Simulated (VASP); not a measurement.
# GW-BSE spectrum of NaCl

Aim: the optical spectrum of NaCl with the electron-hole interaction. The cell is of the rock-salt type, one of the forms listed for this formula. The start is a cell from a database of measured crystal structures.

Program: VASP 6.6.1. Level of theory: PBE; plane waves and PAW (Cl_GW, Na_sv_GW), in the first sound run; inputs show where later runs differ. Results are calculated unless marked as measured.

Report form: the programs' logs are mostly left out.

The database entry behind the starting cell differs from later determinations by our own check (an axis about 0.4 % short against later determinations), so it need not match the best structure at ambient conditions.

### Step 1. Starting point

Symmetry: Fm-3m, No. 225, cubic system. Conventional cell: a = 5.620 Å, b = 5.620 Å, c = 5.620 Å, α = 90.00°, β = 90.00°, γ = 90.00°. Cl has 6 Na at 2.81 Å nearest. Na has 6 Cl at 2.81 Å nearest. Farther neighbours and most contacts between anions are not listed.

Coordinates:

```cif
data_structure
_symmetry_space_group_name_H-M 'P 1'
_symmetry_Int_Tables_number 1
_cell_length_a 3.9739
_cell_length_b 3.9739
_cell_length_c 3.9739
_cell_angle_alpha 60.000
_cell_angle_beta 60.000
_cell_angle_gamma 60.000
_cell_volume 44.38
loop_
_atom_site_label
_atom_site_type_symbol
_atom_site_fract_x
_atom_site_fract_y
_atom_site_fract_z
_atom_site_occupancy
Cl1 Cl 0.50000 0.50000 0.50000 1
Na2 Na 0.00000 0.00000 0.00000 1
```

### Step 2. Ground state

The orbitals come from a self-consistent PBE run with a tight EDIFF and a narrow smearing. KPOINTS_OPT adds the bands along a path, which shows whether the mesh holds the band edges.

INCAR

```
SYSTEM = NaCl
PREC = Accurate
ENCUT = 400
EDIFF = 1E-08
NELM = 100
ISMEAR = 0
SIGMA = 0.01
LREAL = .FALSE.
ALGO = Normal
GGA = PE
NBANDS = 14
LORBIT = 11
LWAVE = .TRUE.
LCHARG = .FALSE.
KPAR = 8
```

POSCAR

```
NaCl
1.0
    0.0000000000      2.8100000000      2.8100000000
    2.8100000000      0.0000000000      2.8100000000
    2.8100000000      2.8100000000      0.0000000000
Cl Na
1 1
Direct
    0.5000000000      0.5000000000      0.5000000000
    0.0000000000      0.0000000000      0.0000000000
```

KPOINTS

```
Automatic mesh
0
Gamma
6 6 6
0 0 0
```

KPOINTS_OPT

```
Line mode
12
Line-mode
Reciprocal
  0.00000000   0.00000000   0.00000000 GAMMA
  0.50000000   0.00000000   0.50000000 X

  0.50000000   0.00000000   0.50000000 X
  0.50000000   0.25000000   0.75000000 W

  0.50000000   0.25000000   0.75000000 W
  0.37500000   0.37500000   0.75000000 K

  0.37500000   0.37500000   0.75000000 K
  0.00000000   0.00000000   0.00000000 GAMMA

  0.00000000   0.00000000   0.00000000 GAMMA
  0.50000000   0.50000000   0.50000000 L

  0.50000000   0.50000000   0.50000000 L
  0.62500000   0.25000000   0.62500000 U

  0.62500000   0.25000000   0.62500000 U
  0.50000000   0.25000000   0.75000000 W

  0.50000000   0.25000000   0.75000000 W
  0.50000000   0.50000000   0.50000000 L

  0.50000000   0.50000000   0.50000000 L
  0.37500000   0.37500000   0.75000000 K

  0.62500000   0.25000000   0.62500000 U
  0.50000000   0.00000000   0.50000000 X
```

PAW data sets: Cl_GW and Na_sv_GW (PBE family, release 64).

Launch:

```console
mpirun -np 8 vasp_std
```

It took 10 s on 8 MPI ranks of Intel Xeon Platinum 8559C (Emerald Rapids), shared host; peak memory 1.3 GiB.

This step gave:

| Item | Value |
| --- | --- |
| free energy (TOTEN) | -8.850 eV |
| Fermi energy | -0.7601 eV |
| pressure | 0.07401 GPa |
| least gap on mesh and path | 5.156 eV |
| least direct gap on mesh and path | 5.156 eV |

The highest empty bands on the path are converged less tightly, to about 0.1 eV. The electronic bands at the labelled points (eV, zero at the valence-band top; v1 is the highest filled band, c1 the lowest empty one):

```tsv
point	v3	v2	v1	c1	c2	c3	c4
Γ	0.00	0.00	0.00	5.16	11.05	11.05	11.05
0.45 of the way	-0.96	-0.28	-0.28	6.90	9.28	11.04	12.19
X	-1.69	-0.61	-0.61	7.56	8.04	11.40	14.88
0.45 of the way	-1.58	-0.77	-0.68	7.99	8.45	10.97	12.94
W	-1.21	-1.21	-0.76	8.85	9.70	9.70	11.37
0.55 of the way	-1.38	-1.12	-0.61	8.52	9.12	10.36	12.02
K	-1.43	-1.13	-0.50	8.24	9.04	10.59	12.75
0.45 of the way	-1.33	-0.56	-0.19	7.59	9.64	10.55	11.79
Γ	0.00	0.00	0.00	5.16	11.05	11.05	11.05
0.45 of the way	-0.98	-0.12	-0.12	6.46	10.05	11.36	11.36
L	-1.95	-0.27	-0.27	7.28	10.72	10.92	10.92
0.55 of the way	-1.70	-0.76	-0.37	8.18	9.67	10.38	11.66
U	-1.43	-1.13	-0.50	8.24	9.04	10.59	12.75
0.55 of the way	-1.36	-1.12	-0.65	8.61	9.17	10.27	11.85
W	-1.21	-1.21	-0.76	8.85	9.70	9.70	11.37
0.45 of the way	-1.63	-0.84	-0.45	8.50	9.44	10.20	11.78
L	-1.95	-0.27	-0.27	7.28	10.72	10.92	10.92
0.45 of the way	-1.78	-0.63	-0.35	7.97	9.88	10.50	11.45
K	-1.43	-1.13	-0.50	8.24	9.04	10.59	12.75
jump to U	-1.43	-1.13	-0.50	8.24	9.04	10.59	12.75
0.45 of the way	-1.61	-0.80	-0.57	7.83	8.37	11.11	13.62
X	-1.69	-0.61	-0.61	7.56	8.04	11.40	14.88
```

Of the projections kept (Cl, Na), the largest for each band there; the rest of the weight can lie on other orbitals:

```tsv
point	v3	v2	v1	c1	c2	c3	c4
Γ	Cl 0.99	Cl 0.99	Cl 0.99	Cl 0.85	Cl 0.79	Cl 0.79	Cl 0.79
X	Cl 0.95	Cl 0.97	Cl 0.97	Cl 0.70	Cl 0.73	Cl 0.81	Cl 0.50
W	Cl 0.96	Cl 0.96	Cl 0.99	Cl 0.78	Cl 0.83	Cl 0.83	Na 0.52
K	Cl 0.95	Cl 0.98	Cl 0.98	Cl 0.64	Cl 0.85	Cl 0.83	Cl 0.60
Γ	Cl 0.99	Cl 0.99	Cl 0.99	Cl 0.85	Cl 0.79	Cl 0.79	Cl 0.79
L	Cl 0.98	Cl 0.99	Cl 0.99	Cl 0.60	Cl 0.90	Cl 0.58	Cl 0.58
```

The cell has a gap of 5.16 eV on mesh and path.

### Step 3. Empty bands

The next step needs empty bands that the ground-state run didn't converge, so the Hamiltonian is diagonalised exactly for NBANDS bands, in a single step. LOPTICS writes the k-derivatives of the orbitals (WAVEDER), which give the long-wavelength limit of the screening.

INCAR

```
SYSTEM = NaCl
PREC = Accurate
ENCUT = 400
ISMEAR = 0
SIGMA = 0.01
LREAL = .FALSE.
GGA = PE
NBANDS = 104
ALGO = Exact
NELM = 1
LWAVE = .TRUE.
LCHARG = .FALSE.
LOPTICS = .TRUE.
NEDOS = 1000
CSHIFT = 0.1
```

POSCAR is that of step 2.

KPOINTS is that of step 2.

Launch:

```console
mpirun -np 8 vasp_std
```

Elapsed: 8.8 s, on 8 MPI ranks; peak memory 1.2 GiB.

The gap is read at the computed k points alone, so it is an upper bound if they miss the band edges.

This step gave:

```
gap on the k-mesh              : 5.156 eV
least direct gap on the k-mesh : 5.156 eV
```

WAVECAR now holds 104 bands for 16 electrons. Its independent-particle dielectric tensor has xx, yy, zz = 2.8, 2.8, 2.8 on this mesh, which isn't tested for convergence in mesh or bands and lacks local fields.

### Step 4. G0W0

This step: G0W0 on PBE; plane waves and PAW (Cl_GW, Na_sv_GW) (VASP 6.6.1).

G0W0 keeps orbitals and screening fixed and shifts each of the lowest NBANDSGW levels once. LWAVE keeps the quasiparticle levels in WAVECAR, and the W files hold the screened interaction for the next step.

INCAR

```
SYSTEM = NaCl
PREC = Accurate
ENCUT = 400
ISMEAR = 0
SIGMA = 0.01
LREAL = .FALSE.
GGA = PE
NBANDS = 104
ALGO = EVGW0
NELMGW = 1
ENCUTGW = 100
NOMEGA = 48
PRECFOCK = Fast
NBANDSGW = 16
LWAVE = .TRUE.
LCHARG = .FALSE.
```

POSCAR is that of step 3.

KPOINTS is that of step 3.

Launch:

```console
mpirun -np 8 vasp_std
```

Run time: 98 s. Hardware: 8 MPI ranks; peak memory 1.9 GiB; 13 min of CPU time.

This step gave:

| Property | Result |
| --- | --- |
| quasiparticle gap on the mesh | 7.895 eV |
| smallest direct quasiparticle gap on the mesh | 7.895 eV |
| gap of the starting orbitals on the mesh | 5.156 eV |

GW takes the gap from 5.156 to 7.895 eV. The value holds for 104 bands, ENCUTGW = 100 eV and this mesh, and isn't shown to be converged in them.

### Step 5. BSE, Tamm-Dancoff

This step: BSE on G0W0 on PBE; plane waves and PAW (Cl_GW, Na_sv_GW) (VASP 6.6.1).

The Bethe-Salpeter equation adds the screened attraction of electron and hole to the quasiparticle pairs; ANTIRES = 0 leaves out the coupling to antiresonant pairs.

INCAR

```
SYSTEM = NaCl
PREC = Accurate
ENCUT = 400
ISMEAR = 0
SIGMA = 0.01
LREAL = .FALSE.
GGA = PE
NBANDS = 104
ALGO = BSE
NBANDSO = 3
NBANDSV = 4
OMEGAMAX = 25
NEDOS = 1000
CSHIFT = 0.1
PRECFOCK = Fast
LWAVE = .FALSE.
LCHARG = .FALSE.
ENCUTGW = 100
ANTIRES = 0
```

POSCAR is that of step 4.

KPOINTS is that of step 4.

Launch:

```console
mpirun -np 8 vasp_std
```

Elapsed: 20 s, on 8 MPI ranks; peak memory 2.1 GiB.

Numbers from this step:

```
lowest excitation                     : 6.904 eV
direct gap less the lowest excitation : 0.9914 eV
```

The imaginary dielectric function, xx has structure finer than the step of the table below, so its rows give means over 1 eV, whole bins alone (the curve runs from 0 to 25 eV). Peaks (eV: height): 6.9: 6.00, 7.6: 8.51, 8.8: 6.33, 10.3: 4.46, 11.4: 3.87, 12.6: 4.03.

From 3 filled and 4 empty bands alone, without any pair above OMEGAMAX = 25 eV, so strength is missing wherever others contribute; lines are broadened by CSHIFT, which also makes the tail under the first line. The imaginary dielectric function, xx by photon energy; means over each step:

```tsv
photon energy (eV)	imaginary dielectric function, xx
1	0.00333
2	0.00729
3	0.0129
4	0.0227
5	0.0455
6	0.168
7	2.48
8	2.38
9	2.53
10	2.95
11	2.91
12	2.35
13	2.56
14	1.59
15	0.937
16	0.336
17	0.0887
18	0.0252
19	0.0133
20	0.00944
21	0.00712
22	0.00559
23	0.00450
24	0.00371
```

Some of the lowest 40 states alone, with states under 2.5 meV apart joined, scaled to the strongest line shown. Exciton lines, with heights relative to the strongest:

```tsv
position (eV)	lines merged	oscillator strength
6.904	3	72
7.570	3	100
7.945	3	0.0
7.966	2	0.0
8.050	3	0.0
8.078	3	0.0
8.081	2	0.0
8.362	3	19
8.409	3	0.0
8.466	3	0.0
8.479	3	0.0
8.572	1	0.0
8.646	3	1.9
8.688	1	0.0
8.692	3	0.0
```

The lowest excitation lies at 6.904 eV, -991 meV against the direct gap of these orbitals. No second mesh in this session tests these energies, peaks and heights.

### Step 6. Independent quasiparticles

This step: BSE on G0W0 on PBE, independent quasiparticles; plane waves and PAW (Cl_GW, Na_sv_GW) (VASP 6.6.1).

With LADDER and LHARTREE off the pairs don't interact at all, so the lowest line must equal the direct gap.

INCAR: that of step 5 with these lines changed.

```diff
@@ -19 +19,3 @@
 ANTIRES = 0
+LADDER = .FALSE.
+LHARTREE = .FALSE.
```

POSCAR is that of step 5.

KPOINTS is that of step 5.

Launch:

```console
mpirun -np 8 vasp_std
```

It took 5.4 s on 8 MPI ranks; peak memory 1.9 GiB.

Numbers from this step:

```yaml
lowest_excitation: 7.895 eV
```

The imaginary dielectric function, xx has structure finer than the step of the table below, so its rows give means over 0.5 eV, whole bins alone (the curve runs from 0 to 25 eV). Peaks (eV: height): 10.64: 3.28, 11.14: 4.67, 11.96: 3.89, 12.46: 5.71, 14.14: 4.55, 14.59: 4.35, 15.47: 3.82.

From 3 filled and 4 empty bands alone, without any pair above OMEGAMAX = 25 eV, so strength is missing wherever others contribute; lines are broadened by CSHIFT, which also makes the tail under the first line. Imaginary dielectric function, xx against photon energy; means over each step:

```tsv
photon energy (eV)	imaginary dielectric function, xx
0.5	7.3e-4
1.0	0.00151
1.5	0.00231
2.0	0.00316
2.5	0.00412
3.0	0.00516
3.5	0.00636
4.0	0.00778
4.5	0.00950
5.0	0.0116
5.5	0.0144
6.0	0.0183
6.5	0.0241
7.0	0.0348
7.5	0.0833
8.0	0.273
8.5	0.294
9.0	1.09
9.5	0.731
10.0	1.63
10.5	2.25
11.0	3.02
11.5	3.44
12.0	3.02
12.5	4.47
13.0	3.14
13.5	3.48
14.0	4.19
14.5	3.45
15.0	2.33
15.5	2.72
16.0	1.12
16.5	0.701
17.0	0.666
17.5	0.344
18.0	0.0914
18.5	0.0547
19.0	0.0293
19.5	0.0222
20.0	0.0177
20.5	0.0147
21.0	0.0124
21.5	0.0106
22.0	0.00919
22.5	0.00804
23.0	0.00711
23.5	0.00634
24.0	0.00569
24.5	0.00511
```

The lowest excitation lies at 7.895 eV, +991 meV against the Tamm-Dancoff singlet. No second mesh in this session tests these energies, peaks and heights.

### Step 7. Summary

This step: BSE on G0W0 on PBE; plane waves and PAW (VASP 6.6.1).

This step runs nothing: it gathers the runs above.

Cost is wall time times ranks on a shared host, for this step alone, without the steps before it. Excitations by level:

```tsv
level	first excitation (eV)	cost (core minutes)
BSE, Tamm-Dancoff	6.904	2.67
independent quasiparticles	7.895	0.72
```

### Step 8. Results

* BSE, Tamm-Dancoff: lowest vertical excitation 6.904 eV; direct gap 7.895 eV
* independent quasiparticles: lowest vertical excitation 7.895 eV; direct gap 7.895 eV

The Bethe-Salpeter equation puts the lowest vertical singlet excitation at 6.904 eV, 0.99 eV below the direct gap of 7.895 eV; the states within 10 meV of it carry 72 % of the strength of the strongest such group among the lowest 40 states. Attraction and local fields together move the centre of weight of eps2 xx over the computed range by -2.30 eV against the run of independent quasiparticles. The spectra were run on one mesh, so the distance from the gap isn't shown to be converged; coarse meshes tend to overstate it. Bands, response cutoff and mesh of the GW step weren't tested in this session. Only the bands set by NBANDSO and NBANDSV form pairs, and any pair above OMEGAMAX = 25 eV is dropped, so the spectrum is that of this window; the window can cut degenerate bands. Not tabulated here, as repeats of values shown or as unfit to read for their mesh, reference level or band range: eps2 curves (empty bands); eps1 curves and static values (BSE, empty bands, independent quasiparticles); line lists of runs without attraction (independent quasiparticles).

### Correction: the frequency grid was too coarse

VASP gave no warning about it, but the frequency grid of the run of step 4 is coarse. The input set NOMEGA = 48 and nothing else about the grid, which reaches 189 eV with a spacing of 1.51 eV near 10 eV. A coarse grid also brings a wide broadening, because the default CSHIFT goes as OMEGAMAX/NOMEGA, and that shifts the quasiparticle levels.

The cure is more frequencies, with the end of the grid's dense part (OMEGAMAX) set by hand. CSHIFT is fixed as well, or the broadening would change with every grid. After a fresh ground state and empty bands, the GW step runs with these changes:

```diff
-NOMEGA = 48
+NOMEGA = 384
+MAXMEM = 1400
+OMEGAMAX = 30
+CSHIFT = 0.2
```

MAXMEM only caps each rank's memory. Started by `mpirun -np 8 vasp_std`, it gives these band edges in OUTCAR:

```text
 k-point   1 :       0.0000    0.0000    0.0000
  band No.  KS-energies  QP-energies   sigma(KS)   V_xc(KS)     V^pw_x(r,r')   Z            occupation Imag(sigma)
    ...
      8      -0.8754      -2.6539     -16.7629     -14.5356     -18.8681       0.7985       2.0000       0.0265
      9       4.2803       5.1954      -7.0999      -8.1647      -4.1182       0.8595       0.0000      -0.0298
```

The series that tests it:

| run | NOMEGA | OMEGAMAX (eV) | CSHIFT (eV) | spacing near 10 eV (eV) | gap (eV) | wall time |
| --- | --- | --- | --- | --- | --- | --- |
| first run | 48 | default | default | 1.51 | 7.895 | 98 s |
| the same again | 48 | default | default | 1.51 | 7.895 | 2 min |
| test | 192 | 30 | 0.4 | 0.30 | 7.853 | 2.3 min |
| test | 192 | 30 | 0.2 | 0.30 | 7.857 | 2.1 min |
| rerun | 384 | 30 | 0.2 | 0.15 | 7.849 | 2.1 min |

Doubling the grid from 192 to 384 points moves the gap by 7 meV. Halving the broadening from 0.4 to 0.2 eV moves it by 4 meV. The rerun is thus converged in the frequency integration to about 0.02 eV. Differences are taken before rounding. The first run was on 8 MPI ranks of Intel Xeon Platinum 8559C (Emerald Rapids), shared host. The new runs used another build of VASP 6.6.1, on 8 MPI ranks of AMD EPYC (Zen 3) in a virtual machine, shared host.

The Bethe-Salpeter steps read the quasiparticle levels and the screening, so they were run again on the new ones:

| step | lowest excitation, first (eV) | rerun (eV) | below the direct gap, first (eV) | below it, rerun (eV) | wall time |
| --- | --- | --- | --- | --- | --- |
| BSE, Tamm-Dancoff | 6.904 | 6.861 | 0.991 | 0.989 | 20 s → 35 s |
| independent quasiparticles | 7.895 | 7.849 | 0.000 | 0.000 | 5.4 s → 8.9 s |

The quasiparticle gap on this mesh is 7.85 eV, not 7.90 eV: the first grid put it 0.05 eV too high. The GW correction to the starting gap is +2.69 eV in place of +2.74 eV. Anything else that rests on VASP's first quasiparticle levels still carries the first grid's error. The reruns keep the bands, response cutoff and k mesh of the first, so they say nothing about convergence in those.

[Lines on the potential files, build, host, timing and source positions are cut from VASP's logs without a mark.]

[Logs are printed without paths, hosts, clocks, repeated set-up lines and the standing remarks that a program may print on its own settings, such as how far it seeks lower states.]

[Hosts, paths, dates, database ids (printed as entryN), source tags and the programs' standing remarks are cut or masked in the printed files.]

[Pressures printed for these runs are not shown converged in the cutoff: they can be off by several GPa and have the wrong sign.]

[In band tables of VASP the shares of atoms and orbitals are scaled to a sum of 1 inside the atoms' spheres.]
